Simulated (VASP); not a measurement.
# Al2Si (P4/mmm) in VASP: notebook, part 2 of 3

VASP 6.6.1.

### 3 Relaxation of cell and atoms, PBE

This run uses another cell than the first one, of 13.33 Å³/atom, 0.824 times its volume.

Contents of INCAR:

```
ALGO = Fast ; EDIFF = 1E-6
EDIFFG = -0.04 ; ENCUT = 600
GGA = PE ; IBRION = 2
ISIF = 3 ; ISMEAR = 0
LASPH = T ; LCHARG = F
LREAL = F ; LWAVE = F
NELM = 80 ; NSW = 90
PREC = Accurate ; SIGMA = 0.1
```

Contents of KPOINTS:

```
k-points
0
Gamma
  6 6 2
```

Contents of POSCAR:

```
Al2Si
1.0
    2.9943017600      0.0000000000      0.0000000000
    0.0000000000      2.9943017600      0.0000000000
    0.0000000000      0.0000000000      8.9187940300
Al Si
4 2
Direct
    0.0000000000      0.0000000000      0.8261659700
    0.0000000000      0.0000000000      0.1738340300
    0.0000000000      0.0000000000      0.5000000000
    0.5000000000      0.5000000000      0.0000000000
    0.5000000000      0.5000000000      0.3319490000
    0.5000000000      0.5000000000      0.6680510000
```

Potentials or basis: VASP PAW PBE potentials, release 64 (Al, Si).

The run is started by

```console
> cat potpaw_PBE.64/Al/POTCAR potpaw_PBE.64/Si/POTCAR > POTCAR
> mpirun -np 1 vasp_std > vasp.out
```

OUTCAR:

```text
EDIFF = 1E-6
   EDIFFG = -0.04
   ENCUT = 600
   GGA = PE
   IBRION = 2
   ISIF = 3
   ISMEAR = 0
   LASPH = T
   LREAL = F
   NELM = 80
   NSW = 90
   PREC = Accurate

 ion  position               nearest neighbor table
   1  0.000  0.000  0.826-   6 2.54   6 2.54   6 2.54   6 2.54   4 2.62   4 2.62   4 2.62   4 2.62
                             3 2.91   2 3.10
   2  0.000  0.000  0.174-   5 2.54   5 2.54   5 2.54   5 2.54   4 2.62   4 2.62   4 2.62   4 2.62
                             3 2.91   1 3.10
   3  0.000  0.000  0.500-   5 2.59   6 2.59   5 2.59   6 2.59   5 2.59   6 2.59   5 2.59   6 2.59
                             1 2.91   2 2.91
   4  0.500  0.500  0.000-   1 2.62   2 2.62   1 2.62   2 2.62   1 2.62   2 2.62   1 2.62   2 2.62
                             5 2.96   6 2.96
   5  0.500  0.500  0.332-   2 2.54   2 2.54   2 2.54   2 2.54   3 2.59   3 2.59   3 2.59   3 2.59
                             4 2.96   6 3.00
   6  0.500  0.500  0.668-   1 2.54   1 2.54   1 2.54   1 2.54   3 2.59   3 2.59   3 2.59   3 2.59
                             4 2.96   5 3.00

  LATTYP: Found a simple tetragonal cell.
 ALAT       =     2.9943017600
 C/A-ratio  =     2.9785889148

  Lattice vectors:

 A1 = (   2.9943017600,   0.0000000000,   0.0000000000)
 A2 = (   0.0000000000,   2.9943017600,   0.0000000000)
 A3 = (   0.0000000000,   0.0000000000,   8.9187940300)

Analysis of symmetry for initial positions (statically):
=====================================================================
 Subroutine PRICEL returns:
 Original cell was already a primitive cell.

 Routine SETGRP: Setting up the symmetry group for a
 simple tetragonal supercell.

 Subroutine GETGRP returns: Found 16 space group operations
 (whereof 16 operations were pure point group operations)
 out of a pool of 16 trial point group operations.

The static configuration has the point symmetry D_4h.

Analysis of symmetry for dynamics (positions and initial velocities):
=====================================================================
 Subroutine PRICEL returns:
 Original cell was already a primitive cell.

 Routine SETGRP: Setting up the symmetry group for a
 simple tetragonal supercell.

 Subroutine GETGRP returns: Found 16 space group operations
 (whereof 16 operations were pure point group operations)
 out of a pool of 16 trial point group operations.

The dynamic configuration has the point symmetry D_4h.
[... 136 lines left out ...]
 Gauss-broadening in eV      SIGMA  =   0.10
  energy-cutoff  :      600.00
  volume of cell :       79.96
 maximum number of plane-waves:      2692
 NGX is ok and might be reduce to    24
   NGX = 11   NGY = 11   NGZ = 35

--------------------------------------- Ionic step        1  -------------------------------------------

 number of electron      20.0000001 magnetization

 Free energy of the ion-electron system (eV)
  ---------------------------------------------------
  ext. energy  EPLUGINS =         0.00000000
  ---------------------------------------------------
  free energy    TOTEN  =       -23.74336210 eV

  energy without entropy =      -23.73191597  energy(sigma->0) =      -23.73763904

 E-fermi :  10.8167     XC(G=0): -11.1715

 val. band max:       10.7322665555   @ k =   0.3333   0.3333   0.5000
 cond. band min:      10.8524289246   @ k =   0.3333   0.1667   0.0000
 fundamental gap:      0.1201623691
 Fermi energy:        10.8167298968

 k-point     1 :       0.0000    0.0000    0.0000
  band No.  band energies     occupation
      1      -3.1615      2.00000
      2      -1.6675      2.00000
      3      -0.4038      2.00000
      4       4.3620      2.00000
      5       4.3985      2.00000
      6      11.4460      0.00000
      7      11.4460      0.00000
      8      12.0329      0.00000
      9      12.5947      0.00000
     10      12.5947      0.00000
     11      12.9851      0.00000
     12      13.0949      0.00000
     13      14.3516      0.00000
     14      14.3550      0.00000
[... 434 lines left out ...]
  FREE ENERGIE OF THE ION-ELECTRON SYSTEM (eV)
  ---------------------------------------------------
  free  energy   TOTEN  =       -24.7151766892 eV

  energy  without entropy=      -24.7061937375  energy(sigma->0) =      -24.71068521

[... ionic steps 4 to 11 ...]

--------------------------------------- Ionic step       12  -------------------------------------------

 number of electron      19.9999999 magnetization

------------------------ aborting loop because EDIFF is reached ----------------------------------------
[... 75 lines left out ...]
--------------------------------------- Ionic step       14  -------------------------------------------

 number of electron      19.9999999 magnetization

 Free energy of the ion-electron system (eV)
  ---------------------------------------------------
  ext. energy  EPLUGINS =         0.00000000
  ---------------------------------------------------
  free energy    TOTEN  =       -24.79151448 eV

  energy without entropy =      -24.78277145  energy(sigma->0) =      -24.78714296

 E-fermi :   8.5378     XC(G=0): -10.4211

 val. band max:        8.5212199157   @ k =   0.5000   0.0000   0.5000
 cond. band min:       8.5820429903   @ k =   0.3333   0.1667   0.0000
 fundamental gap:      0.0608230747
 Fermi energy:         8.5377666417

 k-point     1 :       0.0000    0.0000    0.0000
  band No.  band energies     occupation
      1      -4.0636      2.00000
      2      -2.8227      2.00000
      3      -1.3429      2.00000
      4       2.4581      2.00000
      5       2.4664      2.00000
      6       8.6676      0.06628
      7       9.2210      0.00000
      8       9.2210      0.00000
      9      10.1992      0.00000
     10      10.1992      0.00000
     11      10.7305      0.00000
     12      11.3166      0.00000
     13      12.1893      0.00000
     14      12.1893      0.00000
[... 354 lines left out ...]
  FREE ENERGIE OF THE ION-ELECTRON SYSTEM (eV)
  ---------------------------------------------------
  free  energy   TOTEN  =       -24.7915144774 eV

  energy  without entropy=      -24.7827714502  energy(sigma->0) =      -24.78714296

 reached required accuracy - stopping structural energy minimisation
```

OSZICAR:

```text
N       E                     dE             d eps       ncg     rms          rms(c)
DAV:   1     0.373676015899E+02    0.37368E+02   -0.85679E+03   560   0.135E+03
DAV:   2    -0.209440020696E+02   -0.58312E+02   -0.55863E+02   700   0.156E+02
DAV:   3    -0.239096845659E+02   -0.29657E+01   -0.28718E+01   756   0.291E+01
[... 119 lines left out ...]
RMM:   2    -0.247914455042E+02   -0.20216E-03   -0.72055E-03   560   0.590E-01    0.347E-02
RMM:   3    -0.247915076962E+02   -0.62192E-04   -0.60941E-04   562   0.190E-01    0.294E-02
RMM:   4    -0.247915130478E+02   -0.53516E-05   -0.76476E-05   565   0.617E-02    0.173E-02
RMM:   5    -0.247915142859E+02   -0.12381E-05   -0.14647E-05   551   0.261E-02    0.209E-03
RMM:   6    -0.247915144774E+02   -0.19156E-06   -0.34322E-06   396   0.115E-02
  14 F= -.24791514E+02 E0= -.24787143E+02  d E =-.234621E-02
```

It took 88 s on 1 thread of Intel Xeon Platinum 8559C (Emerald Rapids), shared host; peak memory 0.2 GiB.

What came out:

```
Free energy                            : -24.7915 eV
Relaxed volume                         : 16.15 Å³/atom
Relaxed cell                           : a = 3.141 Å, b = 3.141 Å, c = 9.823 Å, α = 90.00°, β = 90.00°, γ = 90.00°
Space group after relaxing (to 0.05 Å) : P4/mmm (No. 123)
Energy gained by relaxing              : 174.7 meV/atom
Ionic steps                            : 14
Pressure after relaxing                : 0.0 GPa
Largest force after relaxing           : 0.010 eV/Å
```

Forces on the atoms (eV/Å):
```
Al   0.000  0.000 -0.010
Al   0.000  0.000  0.010
Al   0.000  0.000  0.000
Al   0.000  0.000  0.000
Si   0.000  0.000 -0.008
Si   0.000  0.000  0.008
```

Step by step:
```csv
step,energy change (eV),largest force (eV/Å),pressure (GPa),volume (Å³)
1,0.0000,0.2997,22.10,79.96
2,-0.8571,0.4775,-5.14,103.16
3,-0.9718,0.3584,-0.04,96.02
4,-0.9719,0.3656,-0.33,96.36
5,-0.9986,0.3807,-0.22,96.37
6,-1.0026,0.3863,-0.17,96.37
7,-1.0033,0.3902,-0.14,96.36
8,-1.0224,0.2838,0.20,96.16
9,-1.0400,0.1500,1.13,95.66
10,-1.0407,0.1216,0.94,95.76
11,-1.0449,0.0896,-0.59,97.63
12,-1.0458,0.0984,-0.16,97.08
13,-1.0472,0.0615,-0.11,97.02
14,-1.0482,0.0100,-0.03,96.91
```

Final structure:
```
Al Si
1.0
     3.14093    0.00000    0.00000
     0.00000    3.14093    0.00000
     0.00000    0.00000    9.82322
Al Si
4 2
Direct
  0.00000 0.00000 0.81258
  0.00000 0.00000 0.18742
  0.00000 0.00000 0.50000
  0.50000 0.50000 0.00000
  0.50000 0.50000 0.33741
  0.50000 0.50000 0.66259
```

Levels at points of the mesh, in eV from the Fermi level:
```tsv
k point	band 8	band 9	band 10	band 11	band 12	band 13
(0.00, 0.00, 0.00)	0.68	1.66	1.66	2.19	2.78	3.65
(0.50, 0.00, 0.00)	-2.89	-2.12	-1.87	2.88	3.10	4.02
(0.50, 0.50, 0.00)	-3.00	-2.80	-2.80	-2.67	-1.84	0.28
(0.00, 0.00, 0.50)	0.73	1.51	1.51	2.94	3.39	3.50
(0.50, 0.00, 0.50)	-4.11	-0.02	0.34	0.98	1.41	3.13
(0.50, 0.50, 0.50)	-3.18	-2.21	-1.87	-1.87	-1.22	-1.22
```

Caveat: the volume moved by over 15 % at a fixed basis, so the end points are rough; the bands computed are all filled at some k points, so no gap is given.

### 4 Single point, PBE

This run uses another cell than the first one, of 15.82 Å³/atom, 0.979 times its volume.

Contents of INCAR:

```
SYSTEM = Al2Si
  ALGO = Fast
  EDIFF = 1E-6
  ENCUT = 520
  GGA = PE
  ISIF = 2
  ISMEAR = 0
  LASPH = .True.
  LCHARG = .False.
  LREAL = .False.
  LWAVE = .False.
  NBANDS = 19
  NELM = 80
  PREC = Accurate
  SIGMA = 0.1
```

Contents of KPOINTS:

```
k-points
0
Gamma
  12 12 4
  0 0 0
```

Contents of POSCAR:

```
Al2Si
1.0
    2.9361632375      0.0000000000      0.0000000000
    0.0000000000      2.9361632375      0.0000000000
    0.0000000000      0.0000000000     11.0137331328
Al Si
4 2
Direct
    0.0000000000      0.0000000000      0.8227282854
    0.0000000000      0.0000000000      0.1772717146
    0.0000000000      0.0000000000      0.5000000000
    0.5000000000      0.5000000000      0.0000000000
    0.5000000000      0.5000000000      0.3378703055
    0.5000000000      0.5000000000      0.6621296945
```

The run is started by

```console
> cat potpaw_PBE.64/Al/POTCAR potpaw_PBE.64/Si/POTCAR > POTCAR
> mpirun -np 1 vasp_std > vasp.out
```

It took 56 s on 1 thread of Intel Xeon Platinum 8559C (Emerald Rapids), shared host; peak memory 0.28 GiB.

The run converged. Its results:

```
Free energy            : -24.9524 eV
Pressure               : -0.1 GPa
Largest force          : 0.004 eV/Å
Band gap on the k mesh : zero (band 10 reaches 12.02 eV, above the bottom of band 11 at 6.87 eV)
```

Forces in eV/Å, atoms in the order of the input:
```
Al   0.000  0.000 -0.002
Al   0.000  0.000  0.002
Al   0.000  0.000  0.000
Al   0.000  0.000  0.000
Si   0.000  0.000  0.004
Si   0.000  0.000 -0.004
```

Levels at points of the mesh, in eV from the Fermi level:
```tsv
k point	band 8	band 9	band 10	band 11	band 12	band 13
(0.00, 0.00, 0.00)	2.68	2.68	3.40	3.40	4.02	5.08
(0.50, 0.00, 0.00)	-3.52	-2.83	-2.67	1.03	2.16	3.32
(0.50, 0.50, 0.00)	-2.42	-2.42	-1.93	-1.56	-1.06	0.38
(0.00, 0.00, 0.50)	2.48	2.71	2.71	3.33	3.33	4.14
(0.50, 0.00, 0.50)	-4.38	-1.26	-0.95	-0.32	-0.13	5.41
(0.50, 0.50, 0.50)	-2.03	-1.80	-1.80	-1.41	-1.13	-1.13
```

### 5 Relaxation of cell and atoms, PBE

This run uses another cell than the first one, of 15.75 Å³/atom, 0.974 times its volume.

Contents of INCAR:

```
SYSTEM = Al2Si
  PREC = Accurate
  ENCUT = 600
  EDIFF = 1E-7
  ISMEAR = 0
  SIGMA = 0.1
  LREAL = .FALSE.
  LASPH = .TRUE.
  NELM = 60
  ALGO = Fast
  ISIF = 3
  LWAVE = .FALSE.
  LCHARG = .FALSE.
  GGA = PE
  IBRION = 2
  NSW = 90
  EDIFFG = -0.04
```

Contents of KPOINTS:

```
regular mesh
0
G
  6 6 2
  0 0 0
```

Contents of POSCAR:

```
Al2Si
1.0
    2.8511809969      0.0000000000      0.0000000000
    0.0000000000      2.8511809969      0.0000000000
    0.0000000000      0.0000000000     11.6214331557
Al Si
4 2
Direct
    0.0000000000      0.0000000000      0.8282059974
    0.0000000000      0.0000000000      0.1717940026
    0.0000000000      0.0000000000      0.5000000000
    0.5000000000      0.5000000000      0.0000000000
    0.5000000000      0.5000000000      0.3378165135
    0.5000000000      0.5000000000      0.6621834865
```

Potentials or basis: VASP PAW PBE potentials, release 64 (Al, Si).

The run is started by

```console
> cat potpaw_PBE.64/Al/POTCAR potpaw_PBE.64/Si/POTCAR > POTCAR
> mpirun -np 1 vasp_std > vasp.out
```

OUTCAR:

```text
SYSTEM = Al2Si
   PREC = Accurate
   ENCUT = 600
   EDIFF = 1E-7
   ISMEAR = 0
   LREAL = .FALSE.
   LASPH = .TRUE.
   NELM = 60
   ISIF = 3
   GGA = PE
   IBRION = 2
   NSW = 90
   EDIFFG = -0.04

 ion  position               nearest neighbor table
   1  0.000  0.000  0.828-   6 2.79   6 2.79   6 2.79   6 2.79   4 2.84   4 2.84   4 2.84   4 2.84

   2  0.000  0.000  0.172-   5 2.79   5 2.79   5 2.79   5 2.79   4 2.84   4 2.84   4 2.84   4 2.84

   3  0.000  0.000  0.500-   5 2.76   6 2.76   5 2.76   6 2.76   5 2.76   6 2.76   5 2.76   6 2.76

   4  0.500  0.500  0.000-   1 2.84   2 2.84   1 2.84   2 2.84   1 2.84   2 2.84   1 2.84   2 2.84

   5  0.500  0.500  0.338-   3 2.76   3 2.76   3 2.76   3 2.76   2 2.79   2 2.79   2 2.79   2 2.79

   6  0.500  0.500  0.662-   3 2.76   3 2.76   3 2.76   3 2.76   1 2.79   1 2.79   1 2.79   1 2.79

  LATTYP: Found a simple tetragonal cell.
 ALAT       =     2.8511809969
 C/A-ratio  =     4.0760068085

  Lattice vectors:

 A1 = (   2.8511809969,   0.0000000000,   0.0000000000)
 A2 = (   0.0000000000,   2.8511809969,   0.0000000000)
 A3 = (   0.0000000000,   0.0000000000,  11.6214331557)

Analysis of symmetry for initial positions (statically):
[... 171 lines left out ...]
 number of electron      20.0000000 magnetization

 Free energy of the ion-electron system (eV)
  ---------------------------------------------------
  ext. energy  EPLUGINS =         0.00000000
  ---------------------------------------------------
  free energy    TOTEN  =       -24.85474773 eV

  energy without entropy =      -24.83848727  energy(sigma->0) =      -24.84661750

------------------------ aborting loop because EDIFF is reached ----------------------------------------

  FORCE on cell =-STRESS in cart. coord.  units (eV):
  Direction    XX          YY          ZZ          XY          YZ          ZX
  --------------------------------------------------------------------------------------
  -------------------------------------------------------------------------------------
  Total        0.3921863      0.3921863     -1.2483726      0.0000000      0.0000000      0.0000000
  in kB        6.6511045      6.6511045    -21.1712043      0.0000000      0.0000000      0.0000000
  external PRESSURE =      -2.6229985 kB  Pullay stress =       0.0000000 kB
[... 187 lines left out ...]
--------------------------------------- Ionic step        6  -------------------------------------------

 number of electron      20.0000000 magnetization

 Free energy of the ion-electron system (eV)
  ---------------------------------------------------
  ext. energy  EPLUGINS =         0.00000000
  ---------------------------------------------------
  free energy    TOTEN  =       -24.87672394 eV

  energy without entropy =      -24.86677349  energy(sigma->0) =      -24.87174872

 E-fermi :   8.8207     XC(G=0): -10.5402

 val. band max:        8.8183450022   @ k =   0.1667   0.1667   0.0000
 cond. band min:       8.8994817234   @ k =   0.5000   0.3333   0.5000
 fundamental gap:      0.0811367212
 Fermi energy:         8.8207213809

 k-point     1 :       0.0000    0.0000    0.0000
  band No.  band energies     occupation
      1      -3.9518      2.00000
      2      -3.1072      2.00000
      3      -1.7173      2.00000
      4       1.0104      2.00000
      5       1.0617      2.00000
      6       5.6200      2.00000
      7       7.2588      2.00000
      8      12.1515      0.00000
      9      12.1515      0.00000
     10      12.7534      0.00000
     11      12.7534      0.00000
     12      13.2038      0.00000
     13      13.6784      0.00000
     14      13.9262      0.00000
[... 354 lines left out ...]
  FREE ENERGIE OF THE ION-ELECTRON SYSTEM (eV)
  ---------------------------------------------------
  free  energy   TOTEN  =       -24.8767239399 eV

  energy  without entropy=      -24.8667734931  energy(sigma->0) =      -24.87174872

 reached required accuracy - stopping structural energy minimisation
```

OSZICAR:

```text
N       E                     dE             d eps       ncg     rms          rms(c)
DAV:   1     0.356013956809E+02    0.35601E+02   -0.83809E+03   560   0.132E+03
DAV:   2    -0.221882542543E+02   -0.57790E+02   -0.56044E+02   724   0.147E+02
DAV:   3    -0.249817304637E+02   -0.27935E+01   -0.26294E+01   772   0.277E+01
[... 51 lines left out ...]
RMM:   3    -0.248767214170E+02   -0.20323E-04   -0.31469E-04   565   0.125E-01    0.169E-02
RMM:   4    -0.248767235836E+02   -0.21666E-05   -0.37880E-05   568   0.446E-02    0.104E-02
RMM:   5    -0.248767238204E+02   -0.23679E-06   -0.76391E-06   565   0.198E-02    0.286E-03
RMM:   6    -0.248767239345E+02   -0.11411E-06   -0.23475E-06   567   0.969E-03    0.193E-03
RMM:   7    -0.248767239399E+02   -0.53899E-08   -0.39381E-07   439   0.451E-03
   6 F= -.24876724E+02 E0= -.24871749E+02  d E =-.474652E-02
```

CONTCAR:

```text
Al2Si
   1.00000000000000
     2.8657070753428835    0.0000000000000000    0.0000000000000000
    -0.0000000000000000    2.8657070753428835   -0.0000000000000000
     0.0000000000000000    0.0000000000000000   11.4471491904001414
  Al              Si
     4     2
Direct
     0.0000000000000000    0.0000000000000000    0.8256082727353226
     1.0000000000000000    1.0000000000000000    0.1743917272646776
     1.0000000000000000    1.0000000000000000    0.5000000000000000
     0.5000000000000000    0.5000000000000000    0.0000000000000000
     0.5000000000000000    0.5000000000000000    0.3357231770389454
     0.5000000000000000    0.5000000000000000    0.6642768229610546

  0.00000000E+00  0.00000000E+00  0.00000000E+00
  0.00000000E+00  0.00000000E+00  0.00000000E+00
  0.00000000E+00  0.00000000E+00  0.00000000E+00
  0.00000000E+00  0.00000000E+00  0.00000000E+00
  0.00000000E+00  0.00000000E+00  0.00000000E+00
  0.00000000E+00  0.00000000E+00  0.00000000E+00
```

It took 59 s on 1 thread of Intel Xeon Platinum 8559C (Emerald Rapids), shared host; peak memory 0.23 GiB.

Results:

- Free energy: -24.8767 eV
- Relaxed volume: 15.67 Å³/atom
- Relaxed cell: a = 2.866 Å, b = 2.866 Å, c = 11.447 Å, α = 90.00°, β = 90.00°, γ = 90.00°
- Space group after relaxing (to 0.05 Å): P4/mmm (No. 123)
- Energy gained by relaxing: 3.7 meV/atom
- Ionic steps: 6
- Pressure after relaxing: 0.0 GPa
- Largest force after relaxing: 0.008 eV/Å

Forces in eV/Å, atoms in the order of the input:
```
Al   0.000  0.000  0.002
Al   0.000  0.000 -0.002
Al   0.000  0.000  0.000
Al   0.000  0.000  0.000
Si   0.000  0.000 -0.008
Si   0.000  0.000  0.008
```

Stress tensor (GPa, compression positive):
```
-0.16  0.00  0.00
 0.00 -0.16  0.00
 0.00  0.00  0.34
```

Step by step:
```
step  energy change (eV)  largest force (eV/Å)  pressure (GPa)  volume (Å³)
   1              0.0000                0.1638           -0.26        94.47
   2             -0.0150                0.1633           -0.05        94.12
   3             -0.0172                0.1496            0.07        93.97
   4             -0.0172                0.1452            0.10        93.93
   5             -0.0210                0.0635            0.05        93.97
   6             -0.0220                0.0080            0.01        94.01
```

Final structure:
```
Al Si
1.0
     2.86571    0.00000    0.00000
     0.00000    2.86571    0.00000
     0.00000    0.00000   11.44715
Al Si
4 2
Direct
  0.00000 0.00000 0.82561
  0.00000 0.00000 0.17439
  0.00000 0.00000 0.50000
  0.50000 0.50000 0.00000
  0.50000 0.50000 0.33572
  0.50000 0.50000 0.66428
```

Caveat: the k points lie up to 0.37 Å⁻¹ apart in the final cell; the bands computed are all filled at some k points, so no gap is given.

(Part 2 of 3 ends here.)

A closer look at the VASP input:

There is a warning in the output of one of the VASP runs behind these results (Al2Si, PBE, 6×6×2 mesh):

```
Your highest band is occupied at some k-points! Unless you are
performing a calculation for an insulator or semiconductor, without
unoccupied bands, you have included TOO FEW BANDS!! Please increase
the parameter NBANDS in file INCAR to ensure that the highest band
is unoccupied at all k-points. It is always recommended to include
a few unoccupied bands to accelerate the convergence of
molecular-dynamics runs (even for insulators or semiconductors),
since the presence of unoccupied bands improves wavefunction
prediction and helps to suppress 'band-crossings'.
```

With 14 bands the highest one wasn't always empty. A run without an empty band can't tell whether further states should be occupied, and if they should, its results are off.

So the calculation was run again with this line in the INCAR, and nothing else changed:

```
NBANDS = 20
```

The warning no longer appears.

|  | first run | second run |
| --- | --- | --- |
| energy per atom, σ → 0 (eV) | -4.1312 | -4.1388 |
| relaxed volume per atom (Å³) | 16.15 | 16.16 |
| relaxed length of the first cell vector (Å) | 3.141 | 3.141 |
| relaxed length of the third cell vector (Å) | 9.823 | 9.827 |

With the change the energy per atom falls by 0.0076 eV. As far as this setting goes, the second run's values are the better ones. But the second run ends far from its input cell, whose plane waves it kept, so it should be relaxed again from there. The other settings and the input cell are as before, and weren't tested.

Both runs used VASP 6.6.1, the later one in a build with local bug fixes that don't change this comparison. The second took 100 s on one core of an Intel Xeon 6975P-C, on a shared host.
